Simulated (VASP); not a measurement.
# Os (Cmce) in VASP: further runs

Os is run at these levels: PBE; tasks: single point, relaxation of cell and atoms.

Program: VASP 6.6.1. These are calculated values, not measurements. Logs are shortened: lines on timing, memory, paths and dates and some standing lists are left out, and cuts for length are marked.

## Step 1: The cell of the first run

Symmetry: Cmce, No. 64, orthorhombic system. The conventional cell has a = 5.106 Å, b = 3.374 Å, c = 6.882 Å, α = 90.00°, β = 90.00°, γ = 90.00°. Os (site symmetry m) has 3 Os at 1.90 to 2.49 Å within 2.5 Å.

## Step 2: Single point, PBE

Input file INCAR:

```
SYSTEM = Os
PREC = Accurate
ENCUT = 520
EDIFF = 1E-7
ISMEAR = 0
SIGMA = 0.1
LREAL = .False.
LASPH = .True.
NELM = 100
ALGO = Normal
ISIF = 2
LWAVE = .False.
LCHARG = .False.
GGA = PE
NBANDS = 24
```

Input file KPOINTS:

```
Automatic mesh
0
Gamma
  6 6 4
  0 0 0
```

Input file POSCAR:

```
Os
1.0
    2.5527705329     -1.6871860380      0.0000000000
    2.5527705329      1.6871860380      0.0000000000
    0.0000000000      0.0000000000      6.8824523259
Os
4
Direct
    0.8500000000      0.1500000000      0.1170000000
    0.6500000000      0.3500000000      0.6170000000
    0.1500000000      0.8500000000      0.8830000000
    0.3500000000      0.6500000000      0.3830000000
```

Potentials or basis: VASP PAW PBE potentials, release 64 (Os).

Launch:

```console
$ cat potpaw_PBE.64/Os/POTCAR > POTCAR
$ mpirun -np 1 vasp_std > vasp.out
```

OUTCAR:

```text
SYSTEM = Os
   PREC = Accurate
   ENCUT = 520
   EDIFF = 1E-7
   ISMEAR = 0
   LREAL = .False.
   LASPH = .True.
   NELM = 100
   ISIF = 2
   GGA = PE

 ion  position               nearest neighbor table
   1  0.850  0.150  0.117-   3 1.90   4 2.49   4 2.49   3 2.86   3 3.09   3 3.09   4 3.14   4 3.14

   2  0.650  0.350  0.617-   4 1.90   3 2.49   3 2.49   4 2.86   4 3.09   4 3.09   3 3.14   3 3.14

   3  0.150  0.850  0.883-   1 1.90   2 2.49   2 2.49   1 2.86   1 3.09   1 3.09   2 3.14   2 3.14

   4  0.350  0.650  0.383-   2 1.90   1 2.49   1 2.49   2 2.86   2 3.09   2 3.09   1 3.14   1 3.14

  LATTYP: Found a base centered orthorhombic cell.
 ALAT       =     3.3743720760
 B/A-ratio  =     1.5130344108
 C/A-ratio  =     2.0396246089

  Lattice vectors:

 A1 = (  -2.5527705329,  -1.6871860380,   0.0000000000)
 A2 = (   2.5527705329,  -1.6871860380,   0.0000000000)
 A3 = (   0.0000000000,   0.0000000000,   6.8824523259)

Analysis of symmetry for initial positions (statically):
=====================================================================
 Subroutine PRICEL returns:
 Original cell was already a primitive cell.

 Routine SETGRP: Setting up the symmetry group for a
 base centered orthorhombic supercell.

 Subroutine GETGRP returns: Found  8 space group operations
 (whereof  4 operations were pure point group operations)
 out of a pool of  8 trial point group operations.

The static configuration has the point symmetry C_2h.
 The point group associated with its full space group is D_2h.

Analysis of symmetry for dynamics (positions and initial velocities):
=====================================================================
 Subroutine PRICEL returns:
 Original cell was already a primitive cell.

 Routine SETGRP: Setting up the symmetry group for a
 base centered orthorhombic supercell.

 Subroutine GETGRP returns: Found  8 space group operations
 (whereof  4 operations were pure point group operations)
 out of a pool of  8 trial point group operations.

The dynamic configuration has the point symmetry C_2h.
 The point group associated with its full space group is D_2h.

 Subroutine INISYM returns: Found  8 space group operations
 (whereof  4 operations are pure point group operations),
 and found     1 'primitive' translations

----------------------------------------------------------------------------------------

                                     Primitive cell

  volume of cell :      59.2854

  direct lattice vectors                    reciprocal lattice vectors
     2.552770533 -1.687186038  0.000000000     0.195865627 -0.296351433  0.000000000
     2.552770533  1.687186038  0.000000000     0.195865627  0.296351433  0.000000000
     0.000000000  0.000000000  6.882452326     0.000000000  0.000000000  0.145297047

  length of vectors
     3.059940215  3.059940215  6.882452326     0.355228821  0.355228821  0.145297047

  position of ions in fractional coordinates (direct lattice)
     0.850000000  0.150000000  0.117000000
     0.650000000  0.350000000  0.617000000
     0.150000000  0.850000000  0.883000000
     0.350000000  0.650000000  0.383000000

  ion indices of the primitive-cell ions
   primitive index   ion index
                 1           1
                 2           2
                 3           3
                 4           4

----------------------------------------------------------------------------------------

 KPOINTS: Automatic mesh

Automatic generation of k-mesh.
 Grid dimensions read from file:
 generate k-points for:    6    6    4

 Generating k-lattice:

  Cartesian coordinates                     Fractional coordinates (reciprocal lattice)
     0.032644271 -0.049391905  0.000000000     0.166666667  0.000000000  0.000000000
     0.032644271  0.049391905  0.000000000     0.000000000  0.166666667  0.000000000
     0.000000000  0.000000000  0.036324262     0.000000000  0.000000000  0.250000000

  Length of vectors
     0.059204804  0.059204804  0.036324262

  Shift w.r.t. Gamma in fractional coordinates (k-lattice)
     0.000000000  0.000000000  0.000000000

 Subroutine IBZKPT returns following result:
 ===========================================

 Found     39 irreducible k-points:

 Following reciprocal coordinates:
            Coordinates               Weight
  0.000000  0.000000  0.000000      1.000000
  0.166667 -0.000000  0.000000      4.000000
  0.333333 -0.000000  0.000000      4.000000
  0.500000  0.000000  0.000000      2.000000
  0.166667  0.166667  0.000000      2.000000
  0.333333  0.166667  0.000000      4.000000
[... 16 lines left out ...]
  0.333333  0.333333  0.250000      4.000000
  0.500000  0.333333  0.250000      8.000000
 [... further k-points ...]
   k-points           NKPTS =     39   k-points in BZ     NKDIM =     39   number of bands    NBANDS=     24
   number of dos      NEDOS =    301   number of ions     NIONS =      4
   total plane-waves  NPLWV =  31104
   dimension x,y,z NGX =    24 NGY =   24 NGZ =   54
   dimension x,y,z NGXF=    48 NGYF=   48 NGZF=  108
   ions per type =               4
   NGX,Y,Z   is equivalent  to a cutoff of  13.04, 13.04, 13.04 a.u.
   NGXF,Y,Z  is equivalent  to a cutoff of  26.08, 26.08, 26.09 a.u.
 SYSTEM =  Os
   PREC   = accura    normal or accurate (medium, high low for compatibility)
   ISTART =      0    job   : 0-new  1-cont  2-samecut
   ICHARG =      2    charge: 1-file 2-atom 10-const
   ISPIN  =      1    spin polarized calculation?
   LNONCOLLINEAR =      F non collinear calculations
   LSORBIT =      F    spin-orbit coupling
   LASPH  =      T    aspherical Exc in radial PAW
   ENCUT  =  520.0 eV  38.22 Ry    6.18 a.u.   5.69  5.69 12.80*2*pi/ulx,y,z
   NELM   =    100;   NELMIN=  2; NELMDL= -5     # of ELM steps
   EDIFF  = 0.1E-06   stopping-criterion for ELM
   LREAL  =      F    real-space projection
   EDIFFG = 0.1E-05   stopping-criterion for IOM
   NSW    =      0    number of steps for IOM
   IBRION =     -1    ionic relax: 0-MD 1-quasi-New 2-CG
   NFREE  =      0    steps in history (QN), initial steepest desc. (CG)
   ISIF   =      2    stress and relaxation
   ISYM   =      2    0-nonsym 1-usesym 2-fastsym
   POTIM  = 0.5000    time-step for ionic-motion
   TEBEG  =    0.0;   TEEND  =   0.0 temperature during run
   PSTRESS=    0.0 pullay stress
   NELECT =      32.0000    total number of electrons
   NUPDOWN=      -1.0000    fix difference up-down
   EMIN   =  10.00;   EMAX   =-10.00  energy-range for DOS
   EFERMI =   0.00;   METHOD = LEGACY
   ISMEAR =     0;   SIGMA  =   0.10  broadening in eV -4-tet -1-fermi 0-gaus
   EFERMI_NEDOS =   21; number of points for ismear=-14 and -15
   IALGO  =     38    algorithm
   IMIX   =      4    mixing-type and parameters
     AMIX     =   0.40;   BMIX     =  1.00
     AMIX_MAG =   1.60;   BMIX_MAG =  1.00
  volume/ion in A,a.u.               =      14.82       100.02
  Fermi-wavevector in a.u.,A,eV,Ry     =   1.332935  2.518881 24.173670  1.776715
  Thomas-Fermi vector in A             =   2.461831
   LORBIT       =      0    0 simple, 1 ext, 2 COOP (PROOUT), +10 PAW based schemes
   GGA     = PE    functional components
   LHFCALC =     F    Hartree Fock is set to
   AEXX    =    0.0000 exact exchange contribution
   IVDW    =     0    specifies the selected vdW correction
   LEPSILON=     F    determine dielectric tensor
   LRPA    =     F    only Hartree local field effects (RPA)
 non-spin polarized calculation
 Gauss-broadening in eV      SIGMA  =   0.10
  energy-cutoff  :      520.00
  volume of cell :       59.29
 maximum number of plane-waves:      1634
   NGX = 11   NGY = 11   NGZ = 25

 number of electron      32.0000002 magnetization

 Free energy of the ion-electron system (eV)
  ---------------------------------------------------
  ext. energy  EPLUGINS =         0.00000000
  ---------------------------------------------------
  free energy    TOTEN  =       -32.26145177 eV

  energy without entropy =      -32.23428034  energy(sigma->0) =      -32.24786605

 E-fermi :   9.1252     XC(G=0): -13.5031

 val. band max:        9.1233014143   @ k =  -0.1667   0.1667   0.0000
 cond. band min:       9.1305743817   @ k =   0.1667   0.1667   0.5000
 fundamental gap:      0.0072729674
 Fermi energy:         9.1251996256

 k-point     1 :       0.0000    0.0000    0.0000
  band No.  band energies     occupation
      1      -1.4614      2.00000
      2       0.2896      2.00000
      3       0.4259      2.00000
      4       2.0157      2.00000
      5       2.5318      2.00000
      6       3.1482      2.00000
[... 16 lines left out ...]
     23      14.6317      0.00000
     24      15.3970      0.00000

 k-point     2 :       0.1667   -0.0000    0.0000
  band No.  band energies     occupation
      1      -0.6950      2.00000
      2       0.7310      2.00000
      3       0.9309      2.00000
      4       2.2069      2.00000
      5       2.4324      2.00000
      6       3.0370      2.00000
[... 16 lines left out ...]
     23      13.7031      0.00000
     24      17.4865      0.00000

 k-point     3 :       0.3333   -0.0000    0.0000
  band No.  band energies     occupation
      1       1.1503      2.00000
      2       1.4559      2.00000
      3       1.6947      2.00000
      4       1.7017      2.00000
      5       2.4825      2.00000
      6       2.5655      2.00000
[... 16 lines left out ...]
     23      13.4435      0.00000
     24      14.6791      0.00000
[... 514 lines left out ...]
 k-point    23 :       0.3333    0.3333    0.2500
  band No.  band energies     occupation
      1       0.6431      2.00000
      2       0.9559      2.00000
      3       1.2552      2.00000
      4       2.0909      2.00000
      5       2.4422      2.00000
      6       2.6494      2.00000
[... 16 lines left out ...]
     23      14.2882      0.00000
     24      16.7699      0.00000

 k-point    24 :       0.5000    0.3333    0.2500
  band No.  band energies     occupation
      1       0.8666      2.00000
      2       1.1848      2.00000
      3       1.8121      2.00000
      4       1.9765      2.00000
      5       2.3001      2.00000
      6       2.8838      2.00000
[... 16 lines left out ...]
     23      14.2945      0.00000
     24      15.2308      0.00000

 [... further k-points ...]

------------------------ aborting loop because EDIFF is reached ----------------------------------------

  FORCE on cell =-STRESS in cart. coord.  units (eV):
  Direction    XX          YY          ZZ          XY          YZ          ZX
  --------------------------------------------------------------------------------------
  -------------------------------------------------------------------------------------
  Total       -5.5317025     30.6347615     64.9548886      0.0000000     -0.0000000      0.0000000
  in kB     -149.4932009    827.8985598   1755.3934219      0.0000000     -0.0000000      0.0000000
  external PRESSURE =     811.2662603 kB  Pullay stress =       0.0000000 kB

 VOLUME and BASIS-vectors are now :
 -----------------------------------------------------------------------------
  energy-cutoff  :      520.00
  volume of cell :       59.29
      direct lattice vectors                 reciprocal lattice vectors
     2.552770533 -1.687186038  0.000000000     0.195865627 -0.296351433  0.000000000
     2.552770533  1.687186038  0.000000000     0.195865627  0.296351433  0.000000000
     0.000000000  0.000000000  6.882452326     0.000000000  0.000000000  0.145297047

 POSITION                                       TOTAL-FORCE (eV/Angst)
 -----------------------------------------------------------------------------------
      2.55277     -1.18103      0.80525         0.000000      9.735433     12.805245
      2.55277     -0.50616      4.24647         0.000000     -9.735433     12.805245
      2.55277      1.18103      6.07721         0.000000     -9.735433    -12.805245
      2.55277      0.50616      2.63598         0.000000      9.735433    -12.805245
 -----------------------------------------------------------------------------------
    total drift:                               -0.000000      0.000000      0.000000

  FREE ENERGIE OF THE ION-ELECTRON SYSTEM (eV)
  ---------------------------------------------------
  free  energy   TOTEN  =       -32.2614517674 eV

  energy  without entropy=      -32.2342803391  energy(sigma->0) =      -32.24786605
```

Run time: 36 s. Hardware: 1 thread of Intel Xeon Platinum 8488C (Sapphire Rapids), shared host; peak memory 0.2 GiB.

What came out:

- Free energy: -32.2615 eV
- Pressure: 81.1 GPa
- Largest force: 16.086 eV/Å
- Band gap on the k mesh: zero (bands 16 and 17 overlap by 1.81 eV)

Forces in eV/Å, atoms in the order of the input:
```
Os    0.000   9.735  12.805
Os    0.000  -9.735  12.805
Os    0.000  -9.735 -12.805
Os    0.000   9.735 -12.805
```

Stress tensor (GPa, compression positive):
```
-14.95   0.00   0.00
  0.00  82.79   0.00
  0.00   0.00 175.54
```

Caveat: the k points lie up to 0.37 Å⁻¹ apart, too coarse for converged energies and pressures of a metal; atoms lie so close that the PAW spheres overlap strongly, which falsifies energies and pressures; spin-orbit coupling is left out, which moves the levels of the heavy elements; forces of over 1 eV/Å act on the atoms, so gaps and moduli don't describe the material at rest.

## Step 3: Relaxation of cell and atoms, PBE

Input file INCAR:

```
SYSTEM = Os
  ALGO = Fast
  EDIFF = 1E-6
  EDIFFG = -0.04
  ENCUT = 600
  GGA = PE
  IBRION = 2
  ISIF = 3
  ISMEAR = 0
  LASPH = .TRUE.
  LCHARG = .FALSE.
  LREAL = .FALSE.
  LWAVE = .FALSE.
  NELM = 80
  NSW = 90
  PREC = Accurate
  SIGMA = 0.1
```

Input file KPOINTS:

```
k-points
0
G
  6 6 4
  0 0 0
```

POSCAR is that of step 2.

Potentials or basis: VASP PAW PBE potentials, release 64 (Os).

Launch:

```console
$ cat potpaw_PBE.64/Os/POTCAR > POTCAR
$ mpirun -np 1 vasp_std > vasp.out
```

Wall time 25 min (1 thread of Intel Xeon Platinum 8488C (Sapphire Rapids), shared host); peak memory 0.23 GiB.

The run converged. Its results:

```
Free energy                           : -44.3918 eV
Relaxed volume                        : 14.35 Å³/atom
Relaxed cell                          : a = 2.737 Å, b = 2.737 Å, c = 7.661 Å, α = 90.00°, β = 90.00°, γ = 89.86°
Space group after relaxing (to 0.1 Å) : Fm-3m (No. 225)
Energy gained by relaxing             : 3032.7 meV/atom
Ionic steps                           : 39
Pressure after relaxing               : -0.1 GPa
Largest force after relaxing          : 0.033 eV/Å
```

Forces in eV/Å, atoms in the order of the input:
```
Os   0.000  0.033 -0.003
Os   0.000 -0.033 -0.003
Os   0.000 -0.033  0.003
Os   0.000  0.033  0.003
```

Stress tensor (GPa, compression positive):
```
-0.42  0.00  0.00
 0.00  0.40  0.00
 0.00  0.00 -0.17
```

The path:
```tsv
step	energy change (eV)	largest force (eV/Å)	pressure (GPa)	volume (Å³)
1	0.0000	16.0817	81.23	59.29
2	-1.0603	1.3024	-13.23	135.28
3	-2.9153	1.6984	-16.94	131.17
4	-3.0685	1.7962	-17.75	126.98
5	-4.9628	0.0417	-20.49	90.87
6	-6.3121	2.0481	-9.63	74.47
7	-6.2040	3.1581	10.92	66.72
8	-6.3772	2.5274	-4.09	71.88
9	-10.0363	0.5180	-32.64	70.40
10	-10.1536	0.5603	-33.01	70.35
11	-9.9183	4.2328	40.81	55.97
12	-11.0797	1.9529	-9.14	63.14
13	-11.0827	2.0476	-7.26	62.75
14	-11.6243	1.6048	-0.21	60.04
15	-11.7700	1.1185	9.49	57.83
16	-11.8146	0.4671	-8.52	59.91
17	-11.8494	0.3639	-1.55	59.01
18	-11.8735	0.3873	-0.57	58.72
19	-11.8944	0.4655	1.86	58.10
20	-11.9124	0.4778	0.68	58.17
21	-11.9521	0.4535	-2.55	58.36
22	-11.9850	0.3457	-7.56	58.75
23	-11.9943	0.3319	-7.24	58.67
24	-12.0209	0.2835	-6.21	58.44
25	-12.0607	0.1291	-3.70	57.97
26	-12.0162	0.5709	3.67	57.05
27	-12.0684	0.0562	-2.28	57.76
28	-12.0690	0.0719	-1.72	57.68
29	-12.0814	0.0591	-1.36	57.61
30	-12.1095	0.0546	-0.16	57.42
31	-12.1246	0.1303	2.64	57.01
32	-12.1262	0.1095	1.93	57.11
33	-12.1286	0.1020	0.30	57.34
34	-12.1288	0.0987	-0.44	57.45
35	-12.1288	0.0993	-0.36	57.44
36	-12.1293	0.0898	-0.25	57.42
37	-12.1302	0.0624	0.06	57.37
38	-12.1303	0.0505	0.22	57.35
39	-12.1307	0.0329	-0.06	57.39
```

Final structure:
```
Os
1.0
     1.93789   -1.93301    0.00000
     1.93789    1.93301    0.00000
     0.00000    0.00000    7.66080
Os
4
Direct
  0.75092 0.24908 0.12512
  0.74908 0.25092 0.62512
  0.24908 0.75092 0.87488
  0.25092 0.74908 0.37488
```

Levels at points of the mesh, in eV from the Fermi level:
```csv
k point,band 12,band 13,band 14,band 15,band 16,band 17,band 18,band 19,band 20
"(0.00, 0.00, 0.00)",-2.15,-0.93,-0.92,-0.91,-0.91,-0.20,0.01,0.88,0.89
"(0.50, 0.00, 0.00)",-3.10,-1.56,-1.56,-0.34,-0.34,-0.33,-0.33,2.18,2.18
"(0.50, 0.50, 0.00)",-0.84,2.06,2.19,2.20,2.80,2.80,2.80,2.95,2.97
"(0.00, 0.00, 0.50)",-2.50,-0.85,-0.85,-0.32,-0.32,0.10,0.10,1.41,1.41
"(0.50, 0.00, 0.50)",-2.69,-2.29,-2.29,-2.28,-2.28,1.22,1.22,1.23,1.23
"(0.50, 0.50, 0.50)",-1.19,0.85,0.85,0.85,0.85,2.79,2.79,2.80,2.80
```

Caveat: the k points lie up to 0.38 Å⁻¹ apart in the final cell; the highest band isn't always empty, so the run may have too few bands; spin-orbit coupling is left out, which moves the levels of the heavy elements.

The «fundamental gap» in VASP's log is the distance between the sampled levels on either side of the Fermi energy, which even a metal has on a finite mesh.

Follow-up:

There is a warning in the output of one of the VASP runs behind these results (Os, PBE, 6×6×4 mesh):

```
Your highest band is occupied at some k-points! Unless you are
performing a calculation for an insulator or semiconductor, without
unoccupied bands, you have included TOO FEW BANDS!! Please increase
the parameter NBANDS in file INCAR to ensure that the highest band
is unoccupied at all k-points. It is always recommended to include
a few unoccupied bands to accelerate the convergence of
molecular-dynamics runs (even for insulators or semiconductors),
since the presence of unoccupied bands improves wavefunction
prediction and helps to suppress 'band-crossings'.
```

With 20 bands the highest one wasn't always empty. A run without an empty band can't tell whether further states should be occupied, and if they should, its results are off.

The run was repeated with this line in the INCAR, all else as before:

```
NBANDS = 28
```

The warning no longer appears.

|  | first run | second run |
| --- | --- | --- |
| energy per atom, σ → 0 (eV) | -11.0954 | -11.0954 |
| relaxed volume per atom (Å³) | 14.35 | 14.35 |
| relaxed length of the first cell vector (Å) | 2.737 | 2.738 |
| relaxed length of the third cell vector (Å) | 7.661 | 7.661 |

Here the values hardly move, which could only be known by checking.

Both runs used VASP 6.6.1, the later one in a build with local bug fixes. The second took 14 min on one core of an Intel Xeon 6975P-C, on a shared host.
